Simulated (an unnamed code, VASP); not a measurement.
# MoS2 in two plane-wave programs

One calculation is typed for both programs; each brings its own data sets. How far apart do they land? The cell is taken from a series of VASP runs on this material, whose earlier steps may have relaxed, scaled or displaced it; both programs get it as it stands. Valence electrons are named where the data sets of a main pair hold unlike numbers.

Program: the unnamed code. Level of theory: plane waves, with VASP 6.6.1 beside it; PBEsol and PBEsol, spin-orbit coupling. Results are calculated unless marked as measured.

**1. Starting point**

It takes space group P-6m2 (No. 187, hexagonal). The conventional cell has a = 3.184 Å, b = 3.184 Å, c = 17.335 Å, α = 90.00°, β = 90.00°, γ = 120.00°. Nearest to Mo lie 6 S at 2.40 Å. S has 3 Mo at 2.40 Å nearest. Farther neighbours and most contacts between anions are not listed.

**2. The unnamed code: single point, PBEsol**

The unnamed code runs on its default PAW (the set named soft_2) files.

A single point takes one fixed geometry, so differences don't come from the geometry; what else differs is listed under the comparison.

input.yaml

```yaml
crystal:
  lattice:
    - [3.184125998, 0.0, 0.0]
    - [-1.592062999, 2.757534003, 0.0]
    - [0.0, 0.0, 17.3346]
  atoms:
    - { symbol: Mo, position: [0.0, 0.0, 0.0] }
    - { symbol: S, position: [0.333333333, 0.666666667, 0.0890605251] }
    - { symbol: S, position: [0.333333333, 0.666666667, 0.9109394749] }
hamiltonian:
  xc: pbesol
  pseudopotentials: { kind: paw }
kpoints:
  mp_grid: { grid: [10, 10, 2] }
scf:
  occupations: { method: gaussian, width: 0.02 }
  n_extra_bands: 4
output:
  forces: true
  stress: true
  eigenvalues: true
```

Started as:

```console
$ dft run input.yaml --threads 2 --pin off --max-ram 4608MiB --backend cpu --events-out ev --progress --plain --runs-dir out
```

Numbers of over 12 decimals in the logs are rounded to 6 here.

The program printed:

```text
scf.n_extra_bands = 4 over 13 filled bands (N_el = 26.0): the run solves 17 bands
Engine: dft, aarch64-unknown-linux-gnu
Pseudopotentials: kind: paw
Pseudopotential: Mo, paw, valence charge 14, recommended cutoff 420 eV (normal), Mo.paw
Pseudopotential: S, paw, valence charge 6, recommended cutoff 420 eV (normal), S.paw
Functional definition: PBEsol
  exchange = pbesol_x
  correlation = pbesol_c
Crystal: 3 atoms, lattice volume = 152.204 Å³
Basis set: ecut = 420 eV, 3021 PW (Γ), exchange–correlation on 48×48×240 points (8 copies of the dense FFT grid, shifted against one another)
Bands: 17, of which v1, the nominal top of the filled ones, is band 13 counted from 1 (12 counted from 0)
Symmetry: 12 space group operations
Space group: P-6m2 (ITA 187), of the structure as read, at distance tolerance 5.3e-5 Å
k-points: 28 of 200 (time reversal used)
Non-local potential: Mo, projectors of the file, l = 0: 3, l = 1: 2, l = 2: 2, l = 3: 1
Non-local potential: S, projectors of the file, l = 0: 2, l = 1: 2, l = 2: 2
PAW form: soft (Blöchl's): semilocal exchange-correlation on the pseudo side does not see the compensation charge
PAW frozen core: Mo, regenerated for the run's functional, and the local potential with it (the file was generated under x = pbe(κ = 0.804, μ = 0.219515), c = pbe(β = 0.066725))
PAW frozen core: S, regenerated for the run's functional, and the local potential with it (the file was generated under x = pbe(κ = 0.804, μ = 0.219515), c = pbe(β = 0.066725))
PAW one-centre angular grid: Mo, 590 points (default); XC on 64 Gauss nodes
PAW one-centre angular grid: S, 110 points (default); XC on 64 Gauss nodes
Initial density: superposition of atomic densities (neutral atoms: chi_scale 0, normalization atom), corrected by the library's trained network
Initial wavefunctions: pseudopotential atomic-orbital guess
Functional: x = pbesol(κ = 0.804, μ = 0.123457), c = pbesol(β = 0.046)
SCF iter   1: F=—  HF=-6670.122244 eV  |F-HF|=—  |Δ(HF+E_count)|=         —  Δρ=4.29e-3  dr2=3.44e-2  ethr=1.77e-3  ⟨swp⟩=9.9  Hψ=3428  notcnv=0
preconditioner: auto → none  [insulator: Δε(μ)=1.648 eV  Ē_g=8.072 eV  σ=0.020 eV  W_gap=1.00  n_scr=10 (ndim 8)  ℏωp=12.8 eV  f_vac=0.619  D(μ)=0.00/eV (n_scr^D=0)  ε∞_Penn≈3.5]
SCF iter   2: F=—  HF=-6670.140674 eV  |F-HF|=—  |Δ(HF+E_count)|=   1.84e-2  Δρ=5.41e-3  dr2=1.30e-1  ethr=1.32e-4  ⟨swp⟩=3.4  Hψ=1219  notcnv=0
SCF iter   3: F=—  HF=-6670.123737 eV  |F-HF|=—  |Δ(HF+E_count)|=   1.69e-2  Δρ=1.73e-3  dr2=5.71e-3  ethr=1.32e-4  ⟨swp⟩=3.0  Hψ=876  notcnv=0
SCF iter   4: F=—  HF=-6670.124709 eV  |F-HF|=—  |Δ(HF+E_count)|=   9.73e-4  Δρ=4.61e-4  dr2=1.11e-4  ethr=2.20e-5  ⟨swp⟩=2.4  Hψ=744  notcnv=0
SCF iter   5: F=—  HF=-6670.124860 eV  |F-HF|=—  |Δ(HF+E_count)|=   1.50e-4  Δρ=5.49e-5  dr2=5.98e-6  ethr=4.27e-7  ⟨swp⟩=2.2  Hψ=744  notcnv=0
SCF iter   6: F=—  HF=-6670.124784 eV  |F-HF|=—  |Δ(HF+E_count)|=   7.52e-5  Δρ=1.25e-5  dr2=1.21e-7  ethr=2.30e-8  ⟨swp⟩=2.8  Hψ=861  notcnv=0
SCF iter   7: F=-6670.124784 eV  HF=-6670.124784 eV  |F-HF|=1.62e-8  |Δ(HF+E_count)|=   1.07e-7  Δρ=2.12e-6  dr2=3.79e-9  ethr=3.85e-10  ⟨swp⟩=7.7  Hψ=2489  notcnv=0
SCF 1 converged in 7 iterations: F = -6670.124784 eV  dr2 = 3.79e-9
  greatest PAW one-centre occupation: 0.999 electrons in one spin orbital (limit 2), on the Mo atom at site 0 (counted from 0), in its partial waves of l = 0
SCF converged after 7 iterations
Free energy (F): -6670.124784 eV
Harris-Foulkes:  -6670.124784 eV  (|F-HF|=1.62e-8)
Internal energy: -6670.124784 eV  (E = F + TS)
E sigma→0 (E₀):  -6670.124784 eV
Fermi energy:    0.600700 eV
--- Per-component energies (eV) ---
  E_band       = -429.618912
  E_kinetic    = 655.122497
  E_local      = -13094.718557  (includes V_loc(G=0)·N_el)
  E_nonlocal   = 201.310982
  E_hartree    = 6183.512647
  E_xc         = -375.067494
  E_vxc        = -403.729019  (∫ρ·V_xc dr)
  E_paw        = -4311.833148  (= ΣΔE_a)
  E_vpaw       = -154.631613  (= ΣTr[D̂ρ^β])
  E_aug_tail   = 0.000035  (compensation charges beyond the density's cutoff)
  E_ewald      = 4071.215056
  E_core_change = 0.333198  (= ΣΔE_core)
  E_smearing   = -0.000000  (= −TS)
  E_closure    = 0.000000  (closes the sum)
  Σ components = -6670.124784   (vs F -6670.124784, Δ=0.00e0)
--- Forces (eV/Å), atoms counted from 1 ---
  atom   1  Mo    -0.00000000     0.00000000     0.00000000
  atom   2  S      0.00000000    -0.00000000    -0.00528188
  atom   3  S      0.00000000    -0.00000000     0.00528188
  max |Σ_I F_I| component: 5.09e-17 eV/Å
--- Stress (GPa, compression-positive) ---
       -1.328108      -0.000000       0.000000
        0.000000      -1.328108       0.000000
        0.000000       0.000000      -0.017176
  P = ⅓ Tr σ = -0.8911 GPa (-8.911 kbar)
--- Band table (eV; the first three rows and the last of 28) ---
  k-point 0: bands = [... 9 lower, -2.0165, -1.8880, -1.8880, -0.2418, 2.4606, 2.4606, 2.7729, 2.7729]
  k-point 1: bands = [... 9 lower, -2.0165, -1.8879, -1.8879, -0.2418, 2.4606, 2.4606, 2.7729, 2.7729]
  k-point 2: bands = [... 9 lower, -2.7167, -2.1170, -1.4110, -0.3314, 2.2862, 2.3977, 2.6037, 2.7201]
  k-point 27: bands = [... 9 lower, -3.8051, -3.2768, -2.2797, -0.4766, 1.4437, 2.8411, 3.1364, 4.5383]
```

Run time: 5 s. Hardware: 2 threads of Arm Neoverse N1, shared host; peak memory 0.37 GiB.

In the SCF lines HF is the Harris–Foulkes energy and dr2 the Hartree energy of the density residual, in eV; the loop may stop once dr2 is under the threshold and the program's other checks hold. Hψ counts applications of the Hamiltonian.

**3. VASP: single point, PBEsol**

The same cell, functional, mesh and smearing now go to VASP, with its own data sets.

Lines of VASP's logs that name or quote its potential files are left out.

INCAR

```
SYSTEM = MoS2
PREC = Accurate
ENCUT = 400
EDIFF = 1E-08
NELM = 100
ISMEAR = 0
SIGMA = 0.02
LREAL = .FALSE.
ALGO = Normal
GGA = PS
NBANDS = 19
LASPH = .TRUE.
LORBIT = 11
LWAVE = .FALSE.
LCHARG = .FALSE.
KPAR = 4
```

POSCAR

```
MoS2
1.0
    3.1841259980      0.0000000000      0.0000000000
   -1.5920629990      2.7575340030      0.0000000000
    0.0000000000      0.0000000000     17.3346000000
Mo S
1 2
Direct
    0.0000000000      0.0000000000      0.0000000000
    0.3333333330      0.6666666670      0.0890605251
    0.3333333330      0.6666666670      0.9109394749
```

KPOINTS

```
Automatic mesh
0
Gamma
10 10 2
0 0 0
```

KPOINTS_OPT

```
points round the band edges
26
Reciprocal
  0.0000000000   0.0000000000   0.0000000000 1
  0.3333333300   0.3333333300   0.0000000000 1
 -0.0040541551   0.0020270776   0.0000000000 1
  0.0040541551  -0.0020270776   0.0000000000 1
  0.0000000000  -0.0035110013   0.0000000000 1
  0.0000000000   0.0035110013   0.0000000000 1
  0.0000000000   0.0000000000  -0.0220710982 1
  0.0000000000   0.0000000000   0.0220710982 1
 -0.0152030818   0.0076015409   0.0000000000 1
  0.0152030818  -0.0076015409   0.0000000000 1
  0.0000000000  -0.0131662550   0.0000000000 1
  0.0000000000   0.0131662550   0.0000000000 1
  0.0000000000   0.0000000000  -0.0827666183 1
  0.0000000000   0.0000000000   0.0827666183 1
  0.3292791749   0.3353604076   0.0000000000 1
  0.3373874851   0.3313062524   0.0000000000 1
  0.3333333300   0.3298223287   0.0000000000 1
  0.3333333300   0.3368443313   0.0000000000 1
  0.3333333300   0.3333333300  -0.0220710982 1
  0.3333333300   0.3333333300   0.0220710982 1
  0.3181302482   0.3409348709   0.0000000000 1
  0.3485364118   0.3257317891   0.0000000000 1
  0.3333333300   0.3201670750   0.0000000000 1
  0.3333333300   0.3464995850   0.0000000000 1
  0.3333333300   0.3333333300  -0.0827666183 1
  0.3333333300   0.3333333300   0.0827666183 1
```

PAW data sets: Mo_sv and S (PBE family, release 64).

Started as:

```console
$ mpirun -np 4 vasp_std
```

The program printed:

```text
[banner, memory and clock lines left out]
running    4 mpi-ranks, on    1 nodes
 distrk:  each k-point on    1 cores,    4 groups
 distr:  one band on    1 cores,    1 groups

 POSCAR found type information on POSCAR MoS
 POSCAR found :  2 types and       3 ions
|                                                                             |
|               ----> ADVICE to this user running VASP <----                  |
|                                                                             |
|     You enforced a specific xc type in the INCAR file but a different       |
|     [... a line on the potential file left out ...]
|     I HOPE YOU KNOW WHAT YOU ARE DOING!                                     |
|                                                                             |

 LDA part: xc-table for (Slater+PW92), standard interpolation
 POSCAR, INCAR and KPOINTS ok, starting setup
 FFT: planning ... GRIDC
 FFT: planning ... GRID_SOFT
 FFT: planning ... GRID
 WAVECAR not read
 entering main loop
       N       E                     dE             d eps       ncg     rms          rms(c)
DAV:   1     0.128924539365E+03    0.12892E+03   -0.11243E+04  1416   0.941E+02
DAV:   2    -0.168086874770E+02   -0.14573E+03   -0.14287E+03  1459   0.235E+02
DAV:   3    -0.247935716165E+02   -0.79849E+01   -0.79295E+01  1388   0.492E+01
DAV:   4    -0.249215416154E+02   -0.12797E+00   -0.12783E+00  1401   0.663E+00
DAV:   5    -0.249241435154E+02   -0.26019E-02   -0.26016E-02  1383   0.902E-01    0.250E+01
DAV:   6    -0.237949575705E+02    0.11292E+01   -0.10998E+01  1159   0.204E+01    0.875E+00
DAV:   7    -0.236014209454E+02    0.19354E+00   -0.50451E+00  1163   0.129E+01    0.593E+00
DAV:   8    -0.234095148903E+02    0.19191E+00   -0.96782E-01  1230   0.606E+00    0.156E+00
DAV:   9    -0.234098327147E+02   -0.31782E-03   -0.39389E-02  1359   0.118E+00    0.804E-01
DAV:  10    -0.234063860216E+02    0.34467E-02   -0.18946E-02  1184   0.897E-01    0.137E-01
DAV:  11    -0.234061215955E+02    0.26443E-03   -0.76946E-04  1208   0.193E-01    0.528E-02
DAV:  12    -0.234060154834E+02    0.10611E-03   -0.26262E-04  1378   0.886E-02    0.295E-02
DAV:  13    -0.234059354567E+02    0.80027E-04   -0.21465E-04  1388   0.609E-02    0.576E-02
DAV:  14    -0.234060378205E+02   -0.10236E-03   -0.83959E-05  1378   0.463E-02    0.143E-02
DAV:  15    -0.234060801077E+02   -0.42287E-04   -0.10234E-05  1283   0.174E-02    0.732E-03
DAV:  16    -0.234061081149E+02   -0.28007E-04   -0.22002E-05  1304   0.186E-02    0.523E-03
DAV:  17    -0.234061399668E+02   -0.31852E-04   -0.15332E-06  1322   0.712E-03    0.312E-03
DAV:  18    -0.234061903386E+02   -0.50372E-04   -0.25240E-06  1269   0.636E-03    0.411E-03
DAV:  19    -0.234062047316E+02   -0.14393E-04   -0.78859E-07  1347   0.424E-03    0.135E-03
DAV:  20    -0.234062148168E+02   -0.10085E-04   -0.65328E-07  1275   0.230E-03    0.765E-04
DAV:  21    -0.234062170377E+02   -0.22209E-05   -0.12576E-07  1212   0.885E-04    0.523E-04
DAV:  22    -0.234062173784E+02   -0.34068E-06   -0.10631E-08  1077   0.372E-04    0.188E-04
DAV:  23    -0.234062174475E+02   -0.69103E-07   -0.18294E-09   912   0.181E-04    0.268E-05
DAV:  24    -0.234062174559E+02   -0.83410E-08   -0.10827E-10   750   0.600E-05
   1 F= -.23406217E+02 E0= -.23406217E+02  d E =-.727265E-15
 Start KPOINTS_OPT (optional k-point list driver)
k-point batch [1-26\26]
       N       E                     dE             ncg
DAV:   1    -0.798134194791E+04   -0.20688E+05     1364
DAV:   2    -0.116616422833E+05   -0.36803E+04     1358
DAV:   3    -0.118624435680E+05   -0.20080E+03     1264
DAV:   4    -0.118659058827E+05   -0.34623E+01     1275
DAV:   5    -0.118659758909E+05   -0.70008E-01     1250
DAV:   6    -0.118659787172E+05   -0.28263E-02     1389
DAV:   7    -0.118659787564E+05   -0.39151E-04     1268
DAV:   8    -0.118659787580E+05   -0.16822E-05     1387
DAV:   9    -0.118659787581E+05   -0.60387E-07     1173
DAV:  10    -0.118659787581E+05   -0.46566E-08      801
```

From OUTCAR (step 3):

```text
ion  position               nearest neighbor table
   1  0.000  0.000  0.000-   2 2.40   3 2.40   2 2.40   3 2.40   2 2.40   3 2.40
   2  0.333  0.667  0.089-   1 2.40   1 2.40   1 2.40
   3  0.333  0.667  0.911-   1 2.40   1 2.40   1 2.40

  LATTYP: Found a hexagonal cell.
 ALAT       =     3.1841259980
 C/A-ratio  =     5.4440684856

 Subroutine GETGRP returns: Found 12 space group operations
 (whereof 12 operations were pure point group operations)

The static configuration has the point symmetry D_3h.

 Found     28 irreducible k-points:

   k-points           NKPTS =     28   k-points in BZ     NKDIM =     28   number of bands    NBANDS=     19

   dimension x,y,z NGX =    24 NGY =   24 NGZ =  120
   dimension x,y,z NGXF=    48 NGYF=   48 NGZF=  240

   ENCUT  =  400.0 eV  29.40 Ry    5.42 a.u.   5.19  5.19 28.27*2*pi/ulx,y,z

   NELECT =      26.0000    total number of electrons

 k-points in reciprocal lattice and weights: Automatic mesh
   0.00000000  0.00000000  0.00000000       0.005
   0.10000000  0.00000000  0.00000000       0.030
   0.20000000  0.00000000  0.00000000       0.030
   0.30000000  0.00000000  0.00000000       0.030
   0.40000000  0.00000000  0.00000000       0.030
   0.50000000 -0.00000000  0.00000000       0.015
   0.10000000  0.10000000  0.00000000       0.030
   0.20000000  0.10000000  0.00000000       0.060
   0.30000000  0.10000000  0.00000000       0.060
[...]
0.40000000  0.20000000  0.50000000       0.030
   0.30000000  0.30000000  0.50000000       0.030

 average (electrostatic) potential at core
       1 -82.8023       2 -92.7318       3 -92.7318

 E-fermi :  -1.3232

 k-point     1 :       0.0000    0.0000    0.0000
  band No.  band energies     occupation
    ...
      9      -4.2037      2.00000
     10      -3.2013      2.00000
     11      -3.0632      2.00000
     12      -3.0632      2.00000
     13      -1.4247      2.00000
     14       1.2874      0.00000
     15       1.2874      0.00000
     16       1.5977      0.00000
     17       1.5977      0.00000
     18       3.9666      0.00000
    ...

 k-point     2 :       0.1000    0.0000    0.0000
  band No.  band energies     occupation
    ...
      9      -4.0480      2.00000
     10      -3.8975      2.00000
     11      -3.2928      2.00000
     12      -2.5934      2.00000
     13      -1.5146      2.00000
     14       1.1154      0.00000
     15       1.2231      0.00000
     16       1.4287      0.00000
     17       1.5473      0.00000
     18       4.2242      0.00000
    ...

 k-point     3 :       0.2000    0.0000    0.0000
  band No.  band energies     occupation
    ...
      9      -4.6986      2.00000
     10      -3.7891      2.00000
     11      -3.6275      2.00000
     12      -2.5984      2.00000
     13      -1.9131      2.00000
     14       0.7878      0.00000
     15       1.0729      0.00000
     16       1.1936      0.00000
     17       2.0899      0.00000
     18       4.7930      0.00000
    ...

  Total       -1.3463755     -1.3463755     -0.1145744      0.0000000      0.0000000      0.0000000
  in kB      -14.1726754    -14.1726754     -1.2060724      0.0000000      0.0000000      0.0000000
  external PRESSURE =      -9.8504744 kB  Pullay stress =       0.0000000 kB

  energy-cutoff  :      400.00
  volume of cell :      152.20
      direct lattice vectors                 reciprocal lattice vectors
     3.184125998  0.000000000  0.000000000     0.314057924  0.181321427  0.000000000
    -1.592062999  2.757534003  0.000000000     0.000000000  0.362642854  0.000000000
     0.000000000  0.000000000 17.334600000     0.000000000  0.000000000  0.057688092

 POSITION                                       TOTAL-FORCE (eV/Angst)
 -----------------------------------------------------------------------------------
      0.00000      0.00000      0.00000         0.000000     -0.000000      0.000000
     -0.00000      1.83836      1.54383         0.000000      0.000000     -0.000517
     -0.00000      1.83836     15.79077        -0.000000      0.000000      0.000517
 -----------------------------------------------------------------------------------
    total drift:                                0.000002     -0.000001     -0.000000

  FREE ENERGIE OF THE ION-ELECTRON SYSTEM (eV)
  ---------------------------------------------------
  free  energy   TOTEN  =       -23.4062174559 eV

  energy  without entropy=      -23.4062174559  energy(sigma->0) =      -23.40621746

 total charge
# of ion       s       p       d       tot
------------------------------------------
    1        2.295   6.224   3.963  12.482
    2        1.356   2.324   0.000   3.680
    3        1.356   2.324   0.000   3.680
--------------------------------------------------
tot          5.008  10.871   3.963  19.841

[... 3 further parts left out ...]
```

This run has no spin polarisation, so a moment on Mo, if there is one, isn't seen. The gap is read at the computed k points alone, so it is an upper bound if they miss the band edges. The PAW data sets were made with PBE, which is usual practice but a small mismatch for other functionals.

**4. Differences**

Known differences besides the potentials themselves: the cutoff is 420 eV in the unnamed code and 400 eV in VASP; the unnamed code makes its cores anew for this functional, VASP keeps those of its PBE data sets. Total energies have different zeros and are not compared.

Compared:

```
                                                     quantity  unnamed  VASP  difference
                                               pressure (GPa)   -0.89  -0.99       +0.09
gap as sampled (VASP's with further points off the mesh) (eV)   1.686  1.545      +0.140
```

The largest component of a force difference here is 5 meV/Å.

**5. Other set-ups**

Further runs change the set-up of one program: the unnamed code's method, potentials or start, or VASP's data sets, cutoff or form of LDA. The table gives the unnamed code less VASP for each quantity, since a change that brings one quantity closer may part another.

```
                                        run  r.m.s. force difference (meV/Å)  pressure (GPa)  gap as sampled (VASP's with further points off the mesh) (eV)
                                   as above                              2.2           0.094                                                           0.14
                       cores kept as stored                              1.0            0.11                                                           0.14
   unnamed's larger PAW set (cutoff 640 eV)                              1.9           0.099                                                           0.14
norm-conserving potentials (cutoff 1088 eV)                              1.6            0.12                                                           0.14
```

Wall times of the further runs, in the table's order: the unnamed code 4.9 s, the unnamed code 14 s and the unnamed code 24 s, on 2 threads of Arm Neoverse N1, shared host.

**Going back: two gaps read on unlike k points**

Besides its 10×10×2 mesh, VASP's effective-mass run in step 3 was given 26 more k points in KPOINTS_OPT, and its gap of 1.545 eV was read over all of them. It found its conduction bottom at (0.333, 0.333, 0), off the mesh. The unnamed code's gap is read on the mesh alone, so a comparison of the two mixes the programs' difference with one of sampling.

Below, "first run" is VASP's effective-mass run in step 3. The rerun leaves KPOINTS_OPT out, so that both programs see the same points.

Started by `mpirun -np 4 vasp_std`, the last run ends with:

```text
DAV:  22    -0.234062173758E+02   -0.34070E-06   -0.10636E-08  1077   0.372E-04    0.188E-04
DAV:  23    -0.234062174449E+02   -0.69074E-07   -0.18347E-09   912   0.181E-04    0.268E-05
DAV:  24    -0.234062174533E+02   -0.84260E-08   -0.11535E-10   750   0.600E-05
   1 F= -.23406217E+02 E0= -.23406217E+02  d E =-.727265E-15
```

The runs side by side:

| run | k mesh | extra k points | gap (eV) |
| --- | --- | --- | --- |
| first run | 10×10×2 | 26 | 1.545 |
| the same again | 10×10×2 | 26 | 1.545 |
| rerun | 10×10×2 | 0 | 1.697 |

The first run was on 4 MPI ranks of AMD EPYC 7R43 (Zen 3), shared host. The later ones used another build of VASP 6.6.1, on AMD EPYC (Zen 3 and Zen 4) in virtual machines on shared hosts, so their times compare only roughly.

On the mesh alone VASP's gap is 1.697 eV. The first run's 1.545 eV is the better estimate of the gap itself, since it saw more of the zone, but only the rerun's can be set beside the unnamed code's (differences are the unnamed code less VASP):

| gap (eV) | unnamed code | VASP, first | VASP, rerun | difference, first | difference, rerun |
| --- | --- | --- | --- | --- | --- |
| PBEsol effective-mass run (step 3), the unnamed code on PAW | 1.686 | 1.545 | 1.697 | +0.140 | -0.012 |

For this pair, the last column replaces the difference in the gap given above, and any verdict drawn from it. Differences of the unnamed code's other runs from the same VASP gap shift by the same amount.

(Continued in part 2 of 2.)

[Lines on the potential files, build, host, timing and source positions are cut from VASP's logs without a mark.]

[Logs are printed without paths, hosts, clocks, repeated set-up lines and the standing remarks that a program may print on its own settings, such as how far it seeks lower states.]

[Hosts, paths, dates, database ids (printed as entryN), source tags and the programs' standing remarks are cut or masked in the printed files.]

[VASP runs that did not converge can be left out without a line of their own.]
